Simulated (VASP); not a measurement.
# CuAu: V into a neighbouring Cu vacancy, part 4 of 4

How hard is this move in CuAu: V into a neighbouring Cu vacancy? Both ends are relaxed first, then a band of images between them. The start is a cell from a database of measured crystal structures.

VASP 6.6.1, plane waves and PAW; the level of theory is named at each step.

So far. Step 3 (Relax the start): The run ended after 17 ionic steps, 0.172 eV below its first step, once the forces on the free atoms met EDIFFG = -0.05. Step 4 (Relax the end): The run ended after 24 ionic steps, 0.176 eV below its first step, once the forces on the free atoms met EDIFFG = -0.05.

The database entry behind the starting cell is an old determination (1936), so it need not match the best structure at ambient conditions.

## 5. Nudged elastic band

Level of this step: PBE, no spin polarisation; plane waves and PAW (Au, Cu, V) (VASP).

Images on a straight line between the ends relax across the path, while springs keep them spaced along it.

Input file INCAR:

```
SYSTEM = VCu10Au12
PREC = Normal
ENCUT = 300
EDIFF = 1E-05
NELM = 120
ISMEAR = 1
SIGMA = 0.15
LREAL = Auto
ALGO = Fast
GGA = PE
NBANDS = 153
LASPH = .TRUE.
LWAVE = .FALSE.
LCHARG = .FALSE.
IMAGES = 3
SPRING = -5
IBRION = 3
POTIM = 0.15
NSW = 60
EDIFFG = -0.05
ISYM = 0
ISIF = 0
SMASS = 1
```

Input file POSCAR:

```
VCu10Au12
1.0
    5.7674315118      2.8837157559      0.0000000000
    0.0000000000      8.6511472677      0.0000000000
    0.0000000000      0.0000000000      7.2027577856
Au Cu V
12 10 1
Direct
    0.0011697286      0.0027934405      0.0008552119
    0.0013607832      0.0026999814      0.4983790361
    0.0042525115      0.3289065666      0.0095364939
    0.0038799573      0.3289557473      0.4901771614
    0.9992086788      0.6692346585      0.9985301978
    0.9990513626      0.6692863743      0.5012334644
    0.4959768868      0.1631543276      0.0121106469
    0.4952315739      0.1629465686      0.4871512816
    0.5007384179      0.4999548133      0.9925116329
    0.5007342195      0.4997233450      0.5073475770
    0.4971761990      0.8361062828      0.0043860201
    0.4968769909      0.8356324431      0.4957400574
    0.2512927816      0.0848229353      0.7495652901
    0.2482049264      0.4107868925      0.7499279510
    0.2530885433      0.7432191560      0.2497220445
    0.2490058264      0.7544213797      0.7497956946
    0.7375291365      0.2545562106      0.2500086863
    0.7492420941      0.2467956040      0.7496832660
    0.7526172745      0.5821554047      0.2497166797
    0.7569125003      0.5820626338      0.7500270610
    0.7577785747      0.9139444150      0.2495949008
    0.7429219465      0.9206910914      0.7499391927
    0.2490460722      0.4211013215      0.2497796556
```

Input file KPOINTS:

```
Automatic mesh
0
Gamma
3 3 3
0 0 0
```

Input file 00/POSCAR:

```
VCu10Au12
1.0
    5.7674315118      2.8837157559      0.0000000000
    0.0000000000      8.6511472677      0.0000000000
    0.0000000000      0.0000000000      7.2027577856
Au Cu V
12 10 1
Direct
    0.0011697286      0.0027934405      0.0008552119
    0.0013607832      0.0026999814      0.4983790361
    0.0042525115      0.3289065666      0.0095364939
    0.0038799573      0.3289557473      0.4901771614
    0.9992086788      0.6692346585      0.9985301978
    0.9990513626      0.6692863743      0.5012334644
    0.4959768868      0.1631543276      0.0121106469
    0.4952315739      0.1629465686      0.4871512816
    0.5007384179      0.4999548133      0.9925116329
    0.5007342195      0.4997233450      0.5073475770
    0.4971761990      0.8361062828      0.0043860201
    0.4968769909      0.8356324431      0.4957400574
    0.2512927816      0.0848229353      0.7495652901
    0.2482049264      0.4107868925      0.7499279510
    0.2530885433      0.7432191560      0.2497220445
    0.2490058264      0.7544213797      0.7497956946
    0.7375291365      0.2545562106      0.2500086863
    0.7492420941      0.2467956040      0.7496832660
    0.7526172745      0.5821554047      0.2497166797
    0.7569125003      0.5820626338      0.7500270610
    0.7577785747      0.9139444150      0.2495949008
    0.7429219465      0.9206910914      0.7499391927
    0.2490460722      0.4211013215      0.2497796556
```

Input file 01/POSCAR:

```
VCu10Au12
1.0
    5.7674315118      2.8837157559      0.0000000000
    0.0000000000      8.6511472677      0.0000000000
    0.0000000000      0.0000000000      7.2027577856
Au Cu V
12 10 1
Direct
    0.0009771328      0.0021198815     -0.0017772683
    0.0011237236      0.0020149117      0.5005722336
    0.0043329593      0.3308495558      0.0099569269
    0.0040490570      0.3309237757      0.4891968170
    1.0000389617      0.6680438081      0.9996140159
    0.9999834144      0.6680494334      0.4995501938
    0.4960970735      0.1650502348      0.0113958085
    0.4955063613      0.1649132071      0.4872876365
    0.5001576695      0.4992035890      0.9946517510
    0.5002945110      0.4990417503      0.5047653842
    0.4981601540      0.8346338093      0.0028259194
    0.4980193300      0.8342729757      0.4966779374
    0.2519490464      0.0860812214      0.7493092726
    0.2483139530      0.4119304302      0.7497075202
    0.2513004971      0.7466449188      0.2495202271
    0.2497299520      0.7518704118      0.7495508127
    0.7440475127      0.2519994931      0.2497187130
    0.7494290542      0.2484603746      0.7494756049
    0.7500450973      0.5830185322      0.2494985377
    0.7570534602      0.5811567244      0.7497392149
    0.7555399965      0.9149248957      0.2493754732
    0.7425597251      0.9202513959      0.7496399929
    0.2496537934      0.3353284893      0.2495188392
```

Input file 02/POSCAR:

```
VCu10Au12
1.0
    5.7674315118      2.8837157559      0.0000000000
    0.0000000000      8.6511472677      0.0000000000
    0.0000000000      0.0000000000      7.2027577856
Au Cu V
12 10 1
Direct
    0.0007845371      0.0014463224     -0.0044097484
    0.0008866639      0.0013298420      0.5027654310
    0.0044134070      0.3327925449      0.0103773600
    0.0042181566      0.3328918040      0.4882164727
    1.0008692446      0.6668529576      1.0006978339
    1.0009154662      0.6668124926      0.4978669231
    0.4962172602      0.1669461419      0.0106809702
    0.4957811487      0.1668798456      0.4874239914
    0.4995769212      0.4984523646      0.9967918690
    0.4998548024      0.4983601556      0.5021831914
    0.4991441091      0.8331613359      0.0012658186
    0.4991616692      0.8329135082      0.4976158173
    0.2526053112      0.0873395076      0.7490532552
    0.2484229795      0.4130739678      0.7494870893
    0.2495124508      0.7500706816      0.2493184098
    0.2504540776      0.7493194439      0.7493059308
    0.7505658888      0.2494427756      0.2494287398
    0.7496160143      0.2501251453      0.7492679439
    0.7474729202      0.5838816598      0.2492803958
    0.7571944201      0.5802508150      0.7494513688
    0.7533014184      0.9159053764      0.2491560457
    0.7421975036      0.9198117004      0.7493407932
    0.2502615145      0.2495556570      0.2492580227
```

Input file 03/POSCAR:

```
VCu10Au12
1.0
    5.7674315118      2.8837157559      0.0000000000
    0.0000000000      8.6511472677      0.0000000000
    0.0000000000      0.0000000000      7.2027577856
Au Cu V
12 10 1
Direct
    0.0005919414      0.0007727634     -0.0070422286
    0.0006496042      0.0006447724      0.5049586284
    0.0044938548      0.3347355340      0.0107977930
    0.0043872562      0.3348598324      0.4872361284
    1.0016995274      0.6656621072      1.0017816520
    1.0018475180      0.6655755517      0.4961836524
    0.4963374470      0.1688420490      0.0099661318
    0.4960559361      0.1688464841      0.4875603464
    0.4989961728      0.4977011403      0.9989319870
    0.4994150939      0.4976785608      0.4996009987
    0.5001280642      0.8316888624     -0.0002942821
    0.5003040084      0.8315540408      0.4985536972
    0.2532615760      0.0885977938      0.7487972377
    0.2485320060      0.4142175055      0.7492666584
    0.2477244046      0.7534964444      0.2491165924
    0.2511782033      0.7467684760      0.7490610488
    0.7570842650      0.2468860581      0.2491387665
    0.7498029744      0.2517899160      0.7490602828
    0.7449007430      0.5847447874      0.2490622538
    0.7573353800      0.5793449055      0.7491635227
    0.7510628402      0.9168858571      0.2489366182
    0.7418352822      0.9193720049      0.7490415934
    0.2508692356      0.1637828248      0.2489972062
```

Input file 04/POSCAR:

```
VCu10Au12
1.0
    5.7674315118      2.8837157559      0.0000000000
    0.0000000000      8.6511472677      0.0000000000
    0.0000000000      0.0000000000      7.2027577856
Au Cu V
12 10 1
Direct
    0.0003993456      0.0000992044     -0.0096747087
    0.0004125446     -0.0000402973      0.5071518259
    0.0045743026      0.3366785232      0.0112182260
    0.0045563559      0.3368278608      0.4862557840
    1.0025298103      0.6644712568      1.0028654701
    1.0027795698      0.6643386108      0.4945003818
    0.4964576337      0.1707379562      0.0092512934
    0.4963307235      0.1708131226      0.4876967013
    0.4984154244      0.4969499160      1.0010721051
    0.4989753854      0.4969969661      0.4970188059
    0.5011120192      0.8302163889     -0.0018543829
    0.5014463475      0.8301945734      0.4994915772
    0.2539178408      0.0898560799      0.7485412202
    0.2486410326      0.4153610432      0.7490462276
    0.2459363584      0.7569222072      0.2489147750
    0.2519023289      0.7442175081      0.7488161669
    0.7636026412      0.2443293406      0.2488487932
    0.7499899345      0.2534546866      0.7488526217
    0.7423285658      0.5856079149      0.2488441118
    0.7574763399      0.5784389961      0.7488756766
    0.7488242620      0.9178663378      0.2487171906
    0.7414730608      0.9189323094      0.7487423936
    0.2514769568      0.0780099925      0.2487363898
```

The projector-augmented-wave data sets are Au, Cu and V (PBE family, release 64).

Command:

```sh
> mpirun -np 3 vasp_std
```

The program printed:

```text
[banner, memory and clock lines left out]
running    3 mpi-ranks, on    1 nodes
 each image running on    1 cores
[...]
01/POSCAR found :  3 types and      23 ions
 LDA part: xc-table for (Slater+PW92), standard interpolation
[...]
00/POSCAR found :  3 types and      23 ions
[...]
04/POSCAR found :  3 types and      23 ions
 POSCAR, INCAR and KPOINTS ok, starting setup
[...]
entering main loop
       N       E                     dE             d eps       ncg     rms          rms(c)
DAV:   1     0.232007447276E+04    0.23201E+04   -0.70957E+04  4292   0.144E+03
DAV:   2     0.309520455541E+03   -0.20106E+04   -0.18580E+04  4437   0.413E+02
DAV:   3    -0.624114342521E+02   -0.37193E+03   -0.32355E+03  4405   0.189E+02
DAV:   4    -0.947307942287E+02   -0.32319E+02   -0.31068E+02  6312   0.651E+01
[...]
RMM:  17    -0.833162746128E+02    0.60502E-03   -0.61994E-04  4762   0.879E-02    0.109E-01
RMM:  18    -0.833162648070E+02    0.98057E-05   -0.25067E-04  4822   0.452E-02    0.389E-02
RMM:  19    -0.833162688442E+02   -0.40372E-05   -0.52379E-05  3480   0.326E-02
   1 F= -.83316269E+02 E0= -.83313058E+02  d E =-.833163E+02
[... from here on, the cycles between the ionic steps are left out ...]
   2 F= -.83626959E+02 E0= -.83623163E+02  d E =-.310690E+00
   6 F= -.84151268E+02 E0= -.84146644E+02  d E =-.533109E-01
  11 F= -.84310528E+02 E0= -.84306656E+02  d E =-.242047E-01
  16 F= -.84399806E+02 E0= -.84396578E+02  d E =-.144633E-01
  21 F= -.84454714E+02 E0= -.84451913E+02  d E =-.904369E-02
  26 F= -.84490591E+02 E0= -.84488063E+02  d E =-.609064E-02
  31 F= -.84516022E+02 E0= -.84513678E+02  d E =-.450691E-02
  36 F= -.84535231E+02 E0= -.84533022E+02  d E =-.349022E-02
  41 F= -.84550700E+02 E0= -.84548583E+02  d E =-.283847E-02
  46 F= -.84563607E+02 E0= -.84561550E+02  d E =-.242261E-02
  51 F= -.84574412E+02 E0= -.84572399E+02  d E =-.206957E-02
  56 F= -.84583919E+02 E0= -.84581938E+02  d E =-.180338E-02
  59 F= -.84589050E+02 E0= -.84587084E+02  d E =-.166871E-02
  60 F= -.84590680E+02 E0= -.84588719E+02  d E =-.162976E-02
damped:  g(F)=  0.172E-02 g(S)=  0.000E+00 dE (1.order)=-0.347E-02
```

Run time: 76 min. Hardware: 3 MPI ranks of Intel Xeon 6975P-C (Granite Rapids), shared host; peak memory 1 GiB.

From OUTCAR (step 5):

```text
  tangential force (eV/A)        -1.086300
  left and right image   1.068294  1.068847 A

  tangential force (eV/A)        -1.084207
  left and right image   1.071645  1.072161 A

 k-point     1 :       0.0000    0.0000    0.0000
  band No.  band energies     occupation
    ...
    121       7.3698      2.00000
    122       7.3812      2.00000
    123       7.4644      2.00004
    124       7.6560      2.01594
    125       7.6578      2.01657
    126       8.0353      0.23009
    127       8.2795     -0.00937
    128       8.3547     -0.00111
    129       8.5504     -0.00000
    130       8.8324     -0.00000
    ...

 POSITION                                       TOTAL-FORCE (eV/Angst)
 -----------------------------------------------------------------------------------
      0.03258     -0.07184      7.19865        -0.043732     -0.057543     -0.045646
      0.03302     -0.07218      3.58734        -0.041604     -0.057278      0.044504
     -0.01552      2.77754     -0.16980         0.097701     -0.083834      0.173525
     -0.01462      2.77789      3.75296         0.094575     -0.083453     -0.171921
      0.00481      5.64073      7.36054        -0.019377     -0.003658     -0.084307
      5.77253      8.52451      3.42804        -0.017422     -0.003681      0.086248
      2.90935      2.72898     -0.13303        -0.084333     -0.035563      0.180195
      2.90841      2.72952      3.71505        -0.086790     -0.038734     -0.181309
      2.83901      5.62223      7.29648         0.051250     -0.000034     -0.077179
      2.84037      5.62252      3.49048         0.051142     -0.003986      0.079895
      2.89542      8.57180      0.09372        -0.002657     -0.055073     -0.036871
      2.89618      8.57200      3.48924        -0.001523     -0.061529      0.035002
      1.48275      1.22411      5.39329         0.018611     -0.003635     -0.001621
      1.42981      4.37947      5.39364        -0.014139     -0.103361      0.000427
[...]
-----------------------------------------------------------------------------------
    total drift:                               -0.025784      0.003438      0.086472

  FREE ENERGIE OF THE ION-ELECTRON SYSTEM (eV)
  ---------------------------------------------------
  free  energy   TOTEN  =       -84.5906800680 eV

  energy  without entropy=      -84.5847977221  energy(sigma->0) =      -84.58871929

  tangential force (eV/A)        -1.081130
  left and right image   1.074962  1.075434 A

[... 5 parts as in an earlier step ...]

[... 10 further parts left out ...]
[key lines of the parts left out:]
E-fermi :   7.9561
```

CONTCAR:

```
VCu10Au12
   1.00000000000000
     5.7674315117999999    2.8837157559000000    0.0000000000000000
     0.0000000000000000    8.6511472677000008    0.0000000000000000
     0.0000000000000000    0.0000000000000000    7.2027577856000002
  Au              Cu              V
    12    10     1
Direct
     0.0056493224133002   -0.0101868811164181    0.9994292974485443
     0.0057246543370101   -0.0102510520149150    0.4980515388692319
    -0.0026917618220027    0.3219580201978282   -0.0235736766571131
    -0.0025345587314712    0.3219458518860551    0.5210453476656356
     0.0008331523401821    0.6517429579482343    1.0219064162632090
     1.0008833075359058    0.6517344175445053    0.4759341298022192
     0.5044442878661580    0.1472992751345505   -0.0184692606258736
     0.5042819408305668    0.1474161046449751    0.5157816474511029
     0.4922491131284086    0.4857998098220563    1.0130126270292823
     0.4924844964074539    0.4857541191234990    0.4846036034139869
     0.5020292469900969    0.8234850927746051    0.0130121349763387
     0.5021608560178973    0.8234637495587697    0.4844317009093755
     0.2570897670506962    0.0558002212335504    0.7487817391316778
     0.2479106215005862    0.4235936183583136    0.7488300730598068
     0.2500789518052693    0.7443806130293023    0.2488633976081423
     0.2535040197784477    0.7348934880733221    0.7487942449970310
     0.7517418328461754    0.2341978262201375    0.2487732014915048
     0.7372562431980528    0.2463087882951551    0.7487339752436462
     0.7612003373836994    0.5512565503651684    0.2487907845966912
     0.7268643432704477    0.5891204301207523    0.7487800624485407
     0.7454940187245218    0.9236403935921743    0.2488071092378852
     0.7805197493871331    0.8791935664202278    0.7487794953622608
     0.2465631125292286    0.3558065744338799    0.2486197387674648
```

The band used up its steps before its forces met the threshold, so no barrier is taken from it.

## 6. Results

| Quantity | Value |
| --- | --- |
| result | none |

**Reading.** The session ends without its result: «nudged elastic band» used up its steps.

## Converging the band

The elastic band in step 5 stopped after 60 ionic steps without meeting its force threshold of 0.05 eV/Å, because NSW = 60 allowed no more. The sign is a missing line: its log doesn't end with «reached required accuracy». So its path isn't yet the one of least energy.

The new tries, beside the failed run:

| run | outcome | wall time |
| --- | --- | --- |
| first run | not converged after 60 ionic steps | 76 min |
| more ionic steps | converged after 100 ionic steps | 55 min |

The first run was on 3 MPI ranks of Intel Xeon 6975P-C (Granite Rapids), shared host. The rerun used another build of VASP 6.6.1, on 15 MPI ranks of AMD EPYC (Zen 3) in a virtual machine, shared host. The input that worked differs from the first in these lines:

```diff
-NSW = 60
+NSW = 300
+KPAR = 5
```

KPAR shares the k points among the ranks. Started by `mpirun -np 15 vasp_std`, it ends with:

```text
RMM:   3    -0.846381525409E+02   -0.12343E-03   -0.12415E-03  5108   0.117E-01    0.328E-02
RMM:   4    -0.846381636495E+02   -0.11109E-04   -0.20003E-04  4825   0.456E-02    0.241E-02
RMM:   5    -0.846381588296E+02    0.48199E-05   -0.16503E-05  2544   0.171E-02
 100 F= -.84638159E+02 E0= -.84636415E+02  d E =-.892607E-03
damped:  g(F)=  0.887E-03 g(S)=  0.000E+00 dE (1.order)=-0.178E-02
 reached required accuracy - stopping structural energy minimisation
```

The images between the ends now lie at +0.404, +1.680 and +0.399 eV from the start, where the unfinished band had +0.452, +1.688 and +0.441 eV.

[Lines on the potential files, build, host, timing and source positions are cut from VASP's logs without a mark.]

[Logs are printed without paths, hosts, clocks, repeated set-up lines and the standing remarks that a program may print on its own settings, such as how far it seeks lower states.]

[Hosts, paths, dates, database ids (printed as entryN), source tags and the programs' standing remarks are cut or masked in the printed files.]

[Runs that stopped without an error message from VASP are left out.]
